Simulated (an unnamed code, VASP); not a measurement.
# CdTe: VASP beside the unnamed code, part 2 of 2

One calculation is typed for both programs; each brings its own data sets. How far apart do they land? The cell is taken from a series of runs on this material, whose earlier steps may have relaxed, scaled, displaced or heated it; both programs get it as it stands.

VASP 6.6.1 and the unnamed code.

So far: The starting structure; the unnamed code: zone-centre phonons, LDA.

In doubt: the program warns that the response may not be converged on this k-mesh (step 2), which bears on the force constants and all frequencies.

## 3. VASP: zone-centre phonons, LDA

Level of this step: LDA; plane waves and PAW (Cd, Te) (VASP).

The same cell, functional (in two slightly different forms) and mesh now go to VASP, with its own data sets.

Lines of VASP's logs that name or quote its potential files are left out.

INCAR reads:

```
SYSTEM = CdTe
PREC = Accurate
ENCUT = 500
EDIFF = 1E-08
NELM = 120
ISMEAR = 0
SIGMA = 0.01
LREAL = .FALSE.
ALGO = Normal
GGA = CA
NBANDS = 15
LORBIT = 11
LWAVE = .FALSE.
LCHARG = .FALSE.
ISIF = 2
IBRION = 8
LEPSILON = .TRUE.
LASPH = .TRUE.
GGA_COMPAT = .FALSE.
EFERMI = MIDGAP
KPAR = 2
```

POSCAR reads:

```
CdTe
1.0
   -3.2050000003      0.0000000000      3.2050000003
    0.0000000000      3.2050000003      3.2050000003
   -3.2050000003      3.2050000003      0.0000000000
Cd Te
1 1
Direct
    0.0000000000      0.0000000000      0.0000000000
    0.2500000000      0.2500000000      0.2500000000
```

KPOINTS reads:

```
Automatic mesh
0
Gamma
6 6 6
0 0 0
```

The projector-augmented-wave data sets are Cd and Te (LDA family, release 64).

On the command line:

```bash
mpirun -np 2 vasp_std
```

Log:

```text
[banner, memory and clock lines left out]
running    2 mpi-ranks, on    1 nodes
 distrk:  each k-point on    1 cores,    2 groups
 distr:  one band on    1 cores,    1 groups

 POSCAR found type information on POSCAR CdTe
 POSCAR found :  2 types and       2 ions
 LDA part: xc-table for (Slater(with rela. corr.)+CA(PZ))
 , standard interpolation
 POSCAR, INCAR and KPOINTS ok, starting setup
 FFT: planning ... GRIDC
 FFT: planning ... GRID_SOFT
 FFT: planning ... GRID
 WAVECAR not read
 entering main loop
       N       E                     dE             d eps       ncg     rms          rms(c)
DAV:   1     0.981734170569E+02    0.98173E+02   -0.80465E+03   480   0.101E+03
DAV:   2    -0.263482350090E+01   -0.10081E+03   -0.96003E+02   564   0.248E+02
DAV:   3    -0.625463652949E+01   -0.36198E+01   -0.36147E+01   571   0.484E+01
[... 8 lines left out ...]
DAV:  12    -0.604425110546E+01    0.96388E-06   -0.20664E-06   515   0.123E-02    0.160E-02
DAV:  13    -0.604425103882E+01    0.66634E-07   -0.60498E-07   585   0.361E-03    0.306E-03
DAV:  14    -0.604425103174E+01    0.70791E-08   -0.47761E-08   585   0.246E-03
   1 F= -.60442510E+01 E0= -.60442510E+01  d E =0.000000E+00
 Linear response reoptimize wavefunctions to high precision
DAV:   1    -0.604425102984E+01    0.19047E-08   -0.63487E-09   578   0.755E-04
DAV:   2    -0.604425102995E+01   -0.10778E-09   -0.22484E-10   296   0.105E-04
DAV:   3    -0.604425102996E+01   -0.12733E-10   -0.23935E-11   303   0.339E-05
 Linear response G [H, r] |phi>, progress :
  Direction:   1
       N       E                     dE             d eps       ncg     rms
RMM:   1    -0.882193750373E+02   -0.88219E+02    0.98846E+01   922   0.666E+01
RMM:   2    -0.905926674028E+02   -0.23733E+01   -0.69950E+00   796   0.158E+01
RMM:   3    -0.906574134872E+02   -0.64746E-01   -0.21623E-01   810   0.264E+00
RMM:   4    -0.906606141425E+02   -0.32007E-02   -0.65477E-03   830   0.405E-01
RMM:   5    -0.906606154561E+02   -0.13135E-05   -0.36738E-04   852   0.856E-02
RMM:   6    -0.906606153385E+02    0.11757E-06   -0.35870E-05   860   0.187E-02
RMM:   7    -0.906606136981E+02    0.16404E-05   -0.62053E-07   873   0.488E-03
RMM:   8    -0.906606130802E+02    0.61796E-06    0.10104E-04   802   0.147E-03
RMM:   9    -0.906606130834E+02   -0.32554E-08    0.23563E-05   695   0.749E-04
RMM:  10    -0.906606130772E+02    0.62148E-08    0.13888E-05   609   0.588E-04
RMM:  11    -0.906606130207E+02    0.56512E-07    0.22518E-05   561   0.556E-04
RMM:  12    -0.906606130188E+02    0.19051E-08   -0.53325E-06   489   0.533E-04
RMM:  13    -0.906606131015E+02   -0.82703E-07   -0.20885E-05   441   0.540E-04
 Linear response G [H, r] |phi>, progress :
  Direction:   2
       N       E                     dE             d eps       ncg     rms
RMM:   1    -0.866406008516E+02   -0.86641E+02    0.13951E+02   926   0.676E+01
RMM:   2    -0.891532232779E+02   -0.25126E+01   -0.72337E+00   797   0.161E+01
RMM:   3    -0.892149950962E+02   -0.61772E-01   -0.23063E-01   819   0.267E+00
RMM:   4    -0.892186714923E+02   -0.36764E-02   -0.67993E-03   829   0.413E-01
RMM:   5    -0.892186913052E+02   -0.19813E-04   -0.38000E-04   858   0.861E-02
RMM:   6    -0.892186922100E+02   -0.90477E-06   -0.46802E-05   858   0.193E-02
RMM:   7    -0.892186905195E+02    0.16905E-05   -0.79026E-06   872   0.504E-03
RMM:   8    -0.892186900761E+02    0.44343E-06   -0.43185E-05   813   0.153E-03
RMM:   9    -0.892186898434E+02    0.23267E-06    0.97565E-05   698   0.740E-04
RMM:  10    -0.892186898785E+02   -0.35108E-07    0.20486E-04   604   0.556E-04
RMM:  11    -0.892186898425E+02    0.35998E-07    0.14309E-04   572   0.529E-04
RMM:  12    -0.892186898973E+02   -0.54715E-07    0.18650E-04   488   0.497E-04
RMM:  13    -0.892186898792E+02    0.18060E-07    0.16028E-04   466   0.507E-04
 Linear response G [H, r] |phi>, progress :
  Direction:   3
       N       E                     dE             d eps       ncg     rms
RMM:   1    -0.713362843090E+02   -0.71336E+02    0.26778E+02   878   0.696E+01
RMM:   2    -0.757624390143E+02   -0.44262E+01   -0.65868E+00   801   0.152E+01
RMM:   3    -0.758012691681E+02   -0.38830E-01   -0.19439E-01   809   0.238E+00
RMM:   4    -0.758039374321E+02   -0.26683E-02   -0.51699E-03   823   0.370E-01
[...]
RMM:  11    -0.346077700696E+01   -0.15685E-11    0.44553E-08   341   0.434E-05
 change of polarisation eV/A/(eV/A) component  1 :     6.922    -1.983     0.735
 dielectric tensor                  component  1 :    20.022    -5.449     2.021
 Linear response to external field (no local field effect), progress :
  Direction:   2
[...]
RMM:   7    -0.314559368368E+01   -0.72334E-03    0.43813E-07  2268   0.147E-02    0.620E-03
RMM:   8    -0.314564877919E+01   -0.55096E-04    0.15637E-05  2275   0.394E-03    0.120E-03
RMM:   9    -0.314567638381E+01   -0.27605E-04    0.33759E-05  2218   0.138E-03    0.379E-04
RMM:  10    -0.314567942822E+01   -0.30444E-05    0.97737E-07  2178   0.215E-04    0.151E-04
RMM:  11    -0.314567822787E+01    0.12004E-05    0.13719E-06  1664   0.839E-05    0.171E-05
RMM:  12    -0.314567809811E+01    0.12976E-06   -0.17594E-08  1032   0.353E-05    0.112E-05
RMM:  13    -0.314567781693E+01    0.28119E-06    0.10520E-08   819   0.390E-05    0.123E-06
 change of polarisation eV/A/(eV/A) component  1 :     6.064    -1.114    -0.295
 dielectric tensor                  component  1 :    17.666    -3.062    -0.811
 Linear response to external field, progress :
  Direction:   2
       N       E                     dE             d eps       ncg     rms          rms(c)
RMM:   1    -0.235503232196E+01   -0.23550E+01   -0.13998E+01  2790   0.327E+00
RMM:   2    -0.312337630138E+01   -0.76834E+00   -0.26181E-02  2230   0.715E-01    0.290E+00
RMM:   3    -0.307560173669E+01    0.47775E-01   -0.30857E-02  2196   0.896E-01    0.163E+00
[... 7 lines left out ...]
RMM:  11    -0.314567791725E+01    0.11849E-05    0.67167E-07  1651   0.840E-05    0.169E-05
RMM:  12    -0.314567771653E+01    0.20073E-06    0.11418E-07  1047   0.353E-05    0.110E-05
RMM:  13    -0.314567751120E+01    0.20532E-06   -0.72561E-07   807   0.390E-05    0.123E-06
 change of polarisation eV/A/(eV/A) component  2 :    -1.113     6.064     0.325
 dielectric tensor                  component  2 :    -3.060    17.666     0.893
 Linear response to external field, progress :
  Direction:   3
       N       E                     dE             d eps       ncg     rms          rms(c)
RMM:   1    -0.238600946354E+01   -0.23860E+01   -0.14308E+01  2787   0.326E+00
RMM:   2    -0.312264278035E+01   -0.73663E+00   -0.19729E-02  2230   0.713E-01    0.290E+00
RMM:   3    -0.307559089444E+01    0.47052E-01   -0.30918E-02  2196   0.896E-01    0.163E+00
[... 7 lines left out ...]
RMM:  11    -0.314567789384E+01    0.11830E-05   -0.16918E-06  1649   0.840E-05    0.172E-05
RMM:  12    -0.314567775352E+01    0.14032E-06   -0.30544E-07  1039   0.353E-05    0.111E-05
RMM:  13    -0.314567747367E+01    0.27985E-06    0.16757E-08   782   0.390E-05    0.125E-06
 change of polarisation eV/A/(eV/A) component  3 :    -0.569     0.870     6.064
 dielectric tensor                  component  3 :    -1.564     2.390    17.666
 Linear response DOF=           2
 Linear response progress:
  Degree of freedom:   1/  2
       N       E                     dE             d eps       ncg     rms          rms(c)
RMM:   1    -0.432693129497E+00   -0.43269E+00   -0.22400E-01  2277   0.329E+00
RMM:   2    -0.432731023849E+00   -0.37894E-04   -0.21377E-03  2097   0.351E-01    0.102E-01
RMM:   3    -0.432396175296E+00    0.33485E-03   -0.35799E-05  2288   0.447E-02    0.594E-02
RMM:   4    -0.432015828488E+00    0.38035E-03   -0.20149E-05  2048   0.291E-02    0.734E-03
RMM:   5    -0.432017939080E+00   -0.21106E-05   -0.36336E-07  2394   0.570E-03    0.328E-03
RMM:   6    -0.432039270138E+00   -0.21331E-04   -0.25180E-07  2299   0.304E-03    0.541E-04
RMM:   7    -0.432039124697E+00    0.14544E-06    0.12938E-08  2372   0.579E-04    0.308E-04
RMM:   8    -0.432041227628E+00   -0.21029E-05    0.25974E-09  2333   0.250E-04    0.467E-05
RMM:   9    -0.432040898228E+00    0.32940E-06    0.33635E-09  2403   0.593E-05    0.140E-05
RMM:  10    -0.432040983760E+00   -0.85532E-07   -0.75962E-10  2342   0.399E-05    0.371E-06
RMM:  11    -0.432040964476E+00    0.19284E-07   -0.28291E-10  2443   0.191E-05    0.824E-07
RMM:  12    -0.432040961484E+00    0.29922E-08    0.30820E-09  1787   0.147E-05    0.339E-07
 first order change of Fermi-energy   0.27559E+00
 force on displaced ion       1 direction 1 :  -4.919  -0.000  -0.000
 Born effective charge ion    1 direction 1 :   2.281   0.000   0.000
 Linear response progress:
  Degree of freedom:   2/  2
       N       E                     dE             d eps       ncg     rms          rms(c)
RMM:   1    -0.490884415360E-01   -0.49088E-01    0.70953E-02  3274   0.103E+00
RMM:   2    -0.494255621742E-01   -0.33712E-03   -0.18591E-03  2159   0.276E-01    0.113E-01
RMM:   3    -0.494952194326E-01   -0.69657E-04   -0.83330E-05  2229   0.612E-02    0.641E-02
RMM:   4    -0.496317375408E-01   -0.13652E-03   -0.16543E-05  2222   0.325E-02    0.608E-03
RMM:   5    -0.496397661611E-01   -0.80286E-05    0.12636E-06  2272   0.572E-03    0.235E-03
RMM:   6    -0.496370397991E-01    0.27264E-05   -0.48193E-08  2275   0.159E-03    0.117E-03
RMM:   7    -0.496345890377E-01    0.24508E-05   -0.22253E-07  2282   0.495E-04    0.354E-04
RMM:   8    -0.496349365858E-01   -0.34755E-06   -0.26360E-08  2315   0.179E-04    0.606E-05
RMM:   9    -0.496349268288E-01    0.97570E-08    0.18739E-08  2310   0.415E-05    0.840E-06
 first order change of Fermi-energy  -0.27599E+00
 force on displaced ion       2 direction 1 :  -4.944  -0.000  -0.000
 Born effective charge ion    2 direction 1 :  -2.624   0.000   0.000
 Born effective charges drift removed
 Linear response finished
```

OUTCAR, selected parts (step 3):

```text
ion  position               nearest neighbor table
   1  0.000  0.000  0.000-   2 2.78   2 2.78   2 2.78   2 2.78
   2  0.250  0.250  0.250-   1 2.78   1 2.78   1 2.78   1 2.78

  LATTYP: Found a face centered cubic cell.
 ALAT       =     6.4100000006

 Subroutine GETGRP returns: Found 24 space group operations
 (whereof 24 operations were pure point group operations)

The static configuration has the point symmetry T_d .

 Found     16 irreducible k-points:

   k-points           NKPTS =     16   k-points in BZ     NKDIM =     16   number of bands    NBANDS=     15

   dimension x,y,z NGX =    36 NGY =   36 NGZ =   36
   dimension x,y,z NGXF=    72 NGYF=   72 NGZF=   72

   ENCUT  =  500.0 eV  36.75 Ry    6.06 a.u.   8.26  8.26  8.26*2*pi/ulx,y,z

   NELECT =      18.0000    total number of electrons

 k-points in reciprocal lattice and weights: Automatic mesh
   0.00000000  0.00000000  0.00000000       0.005
   0.16666667  0.00000000  0.00000000       0.037
   0.33333333  0.00000000  0.00000000       0.037
   0.50000000  0.00000000  0.00000000       0.019
   0.16666667  0.16666667  0.00000000       0.028
   0.33333333  0.16666667  0.00000000       0.111
   0.50000000  0.16666667  0.00000000       0.111
  -0.33333333  0.16666667  0.00000000       0.111
  -0.16666667  0.16666667  0.00000000       0.056
[...]
-0.33333333  0.33333333  0.16666667       0.111
  -0.33333333  0.50000000  0.16666667       0.056

 average (electrostatic) potential at core
       1 -39.6421       2 -92.0611

  Total        0.1070434      0.1070434      0.1070434     -0.0000000      0.0000000      0.0000000
  in kB        2.6046930      2.6046930      2.6046930     -0.0000000      0.0000000      0.0000000
  external PRESSURE =       2.6046930 kB  Pullay stress =       0.0000000 kB

  energy-cutoff  :      500.00
  volume of cell :       65.84
      direct lattice vectors                 reciprocal lattice vectors
    -3.205000000  0.000000000  3.205000000    -0.156006240 -0.156006240  0.156006240
     0.000000000  3.205000000  3.205000000     0.156006240  0.156006240  0.156006240
    -3.205000000  3.205000000  0.000000000    -0.156006240  0.156006240 -0.156006240

 POSITION                                       TOTAL-FORCE (eV/Angst)
 -----------------------------------------------------------------------------------
      0.00000      0.00000      0.00000         0.000000     -0.000000      0.000000
     -1.60250      1.60250      1.60250        -0.000000      0.000000     -0.000000
 -----------------------------------------------------------------------------------
    total drift:                               -0.000000      0.000000      0.000000

 MACROSCOPIC STATIC DIELECTRIC TENSOR (including local field effects in DFT)
 ------------------------------------------------------
          17.665762    -0.000000    -0.000000
          -0.000000    17.665762    -0.000000
          -0.000000    -0.000000    17.665762
 ------------------------------------------------------

 PIEZOELECTRIC TENSOR (including local field effects)  for field in x, y, z        (C/m^2)
          XX          YY          ZZ          XY          YZ          ZX
  --------------------------------------------------------------------------------
  x     0.00000    -0.00000     0.00000     0.00000     0.77081     0.00000
  y     0.00000     0.00000     0.00000    -0.00000    -0.00000     0.77081
  z     0.00000     0.00000     0.00000     0.77081    -0.00000    -0.00000

 BORN EFFECTIVE CHARGES (including local field effects) (in |e|, cummulative output)
 ---------------------------------------------------------------------------------
 ion    1
    1     2.45100    -0.00000    -0.00000
    2     0.00000     2.45100     0.00000
    3    -0.00000     0.00000     2.45100
 ion    2
    1    -2.45100     0.00000     0.00000
    2     0.00000    -2.45100     0.00000
    3     0.00000    -0.00000    -2.45100

 Eigenvectors and eigenvalues of the dynamical matrix
 ----------------------------------------------------

   1 f  =    4.490615 THz    28.215365 2PiTHz  149.790784 cm-1    18.571682 meV
             X         Y         Z           dx          dy          dz
      0.000000  0.000000  0.000000    -0.000000   -0.728270    0.000000
     -1.602500  1.602500  1.602500     0.000000    0.685290    0.000000

   2 f  =    4.490615 THz    28.215365 2PiTHz  149.790784 cm-1    18.571682 meV
             X         Y         Z           dx          dy          dz
      0.000000  0.000000  0.000000     0.728270   -0.000000    0.000000
     -1.602500  1.602500  1.602500    -0.685290    0.000000    0.000000

   3 f  =    4.490615 THz    28.215365 2PiTHz  149.790784 cm-1    18.571682 meV
             X         Y         Z           dx          dy          dz
      0.000000  0.000000  0.000000    -0.000000   -0.000000   -0.728270
     -1.602500  1.602500  1.602500    -0.000000   -0.000000    0.685290

   4 f/i=    0.005691 THz     0.035756 2PiTHz    0.189823 cm-1     0.023535 meV
             X         Y         Z           dx          dy          dz
      0.000000  0.000000  0.000000    -0.236459   -0.518256   -0.380947
     -1.602500  1.602500  1.602500    -0.251289   -0.550760   -0.404840

   5 f/i=    0.005691 THz     0.035756 2PiTHz    0.189823 cm-1     0.023535 meV
             X         Y         Z           dx          dy          dz
      0.000000  0.000000  0.000000    -0.634290    0.120551    0.229710
     -1.602500  1.602500  1.602500    -0.674071    0.128112    0.244117

   6 f/i=    0.005691 THz     0.035756 2PiTHz    0.189823 cm-1     0.023535 meV
             X         Y         Z           dx          dy          dz
      0.000000  0.000000  0.000000     0.106706   -0.431858    0.521282
     -1.602500  1.602500  1.602500     0.113399   -0.458943    0.553976

 MACROSCOPIC STATIC DIELECTRIC TENSOR IONIC CONTRIBUTION
 ------------------------------------------------------
           3.347570    -0.000000     0.000000
          -0.000000     3.347570    -0.000000
           0.000000    -0.000000     3.347570
 ------------------------------------------------------

 ELASTIC MODULI CONTR FROM IONIC RELAXATION (kBar)
 Direction    XX          YY          ZZ          XY          YZ          ZX
 --------------------------------------------------------------------------------
 XX          -0.0000      0.0000      0.0000      0.0000      0.0000      0.0000
 YY           0.0000     -0.0000     -0.0000      0.0000     -0.0000      0.0000
 ZZ           0.0000     -0.0000     -0.0000      0.0000     -0.0000      0.0000
 XY           0.0000      0.0000      0.0000   -204.5161     -0.0000      0.0000
 YZ           0.0000     -0.0000     -0.0000      0.0000   -204.5161      0.0000
 ZX           0.0000      0.0000      0.0000      0.0000      0.0000   -204.5161
 --------------------------------------------------------------------------------

 PIEZOELECTRIC TENSOR IONIC CONTR  for field in x, y, z        (C/m^2)
          XX          YY          ZZ          XY          YZ          ZX
  --------------------------------------------------------------------------------
  x     0.00000    -0.00000    -0.00000     0.00000    -0.77858     0.00000
  y     0.00000     0.00000     0.00000     0.00000     0.00000    -0.77858
  z     0.00000     0.00000     0.00000    -0.77858    -0.00000     0.00000
```

With a direct gap this small, the dielectric response converges slowly with the mesh, so tensor and charges are uncertain; a mesh that holds the point of the least gap tends to give too large a tensor.

## 4. Differences

Known differences besides the potentials themselves: the two LDA forms differ slightly; fixed occupations in the unnamed code, narrow Gaussian smearing in VASP; VASP's run holds the zone centre alone; VASP's response is taken on the typed mesh, the unnamed code refines its own for the field response alone; the data sets hold 36 valence electrons in the unnamed code (on norm-conserving files, of PseudoDojo where its log says so) and 18 in VASP; the cutoff is 1387.78 eV in the unnamed code and 500 eV in VASP; VASP's log shows a relativistic correction to its local exchange, the unnamed code's none. Total energies have different zeros and are not compared.

The two programs side by side:

| quantity | unnamed code | VASP | difference |
| --- | --- | --- | --- |
| ε∞ xx | 9.26 | 17.67 | -47.58 % |
| ε∞ yy | 9.26 | 17.67 | -47.58 % |
| ε∞ zz | 9.26 | 17.67 | -47.58 % |
| Born charge of Cd1 (mean of the diagonal) (e) | 2.13 | 2.45 | -0.32 |
| Born charge of Te2 (mean of the diagonal) (e) | -2.13 | -2.45 | +0.32 |
| optical mode 1 to 3 (cm⁻¹) | 147.9 | 149.8 | -1.24 % |

Modes are paired by rising frequency, not by their patterns, so a pair may set unlike modes beside each other; they are those without the splitting of longitudinal modes.

## 5. Summary of results

```json
{"difference in ε∞ xx (zone-centre phonons, LDA)": "-48 %"}
```

The difference in ε∞ xx is -48 % (zone-centre phonons, LDA), beyond the 5 % picked in this series as the mark of a large difference. The data sets hold unlike numbers of valence electrons (36 in the unnamed code and 18 in VASP), so part of the differences comes from the potentials. What causes the difference of the zone-centre phonons, LDA pair stays open here. How closely two codes agree says nothing of how well the functional describes the real material.

## A fault in the set-up: too coarse a k mesh for the dielectric tensor

The dielectric tensor of VASP's phonon run in step 3 comes from a 6×6×6 mesh. It converges far more slowly with the k mesh than the energy does, because the transitions with the least energy weigh most and often lie in a small part of the zone. Only denser meshes can show how much.

The rerun has a denser mesh (without the modes, to save time). Changes to INCAR:

```diff
-IBRION = 8
-KPAR = 2
```

KPOINTS:

```
Automatic mesh
0
Gamma
36 36 36
0 0 0
```

VASP rounds the bands to 16 for these ranks. The runs of the test:

| run | k mesh | ε∞ xx | Born charge xx of the first Cd (e) | Born charge xx of the first Te (e) |
| --- | --- | --- | --- | --- |
| first run | 6×6×6 | 17.666 | 2.451 | -2.451 |
| the same again | 6×6×6 | 17.666 | 2.451 | -2.451 |
| test | 9×9×9 | 11.232 | 2.180 | -2.180 |
| test | 12×12×12 | 9.832 | 2.133 | -2.133 |
| test | 18×18×18 | 9.238 | 2.117 | -2.117 |
| test | 24×24×24 | 9.138 | 2.115 | -2.115 |
| rerun | 36×36×36 | 9.110 | 2.114 | -2.114 |

The last two rows agree within 0.029 in ε∞ and 0.001 e, so these results are converged in this setting to about that. The first run was on 2 MPI ranks of Intel Xeon 6975P-C (Granite Rapids), shared host. The new runs used another build of VASP 6.6.1, and the rerun was on 8 MPI ranks of AMD EPYC (Zen 3) in a virtual machine, shared host.

ε∞ xx goes from 17.666 to 9.110 (-48.4 %), the Born charge xx of the first Cd goes from 2.451 to 2.114 e (-13.7 %) and the Born charge xx of the first Te goes from -2.451 to -2.114 e (-13.7 %). These values supersede the first ones. Other numbers and conclusions above still rest on the first settings, and may be off too.

Beside the unnamed code, whose run is unchanged and keeps its own mesh (differences are the unnamed code less VASP):

| quantity | unnamed code | VASP, first | VASP, rerun | difference, first | difference, rerun |
| --- | --- | --- | --- | --- | --- |
| ε∞ xx | 9.260 | 17.666 | 9.110 | -8.406 | +0.150 |
| mean Born charge of the first Cd (e) | 2.130 | 2.451 | 2.114 | -0.321 | +0.016 |
| mean Born charge of the first Te (e) | -2.130 | -2.451 | -2.114 | +0.321 | -0.016 |

The rerun lies closer to the unnamed code in every row, so VASP's set-up was at least part of the first difference there.

[Lines on the potential files, build, host, timing and source positions are cut from VASP's logs without a mark.]

[Logs are printed without paths, hosts, clocks, repeated set-up lines and the standing remarks that a program may print on its own settings, such as how far it seeks lower states.]

[Hosts, paths, dates, database ids (printed as entryN), source tags and the programs' standing remarks are cut or masked in the printed files.]
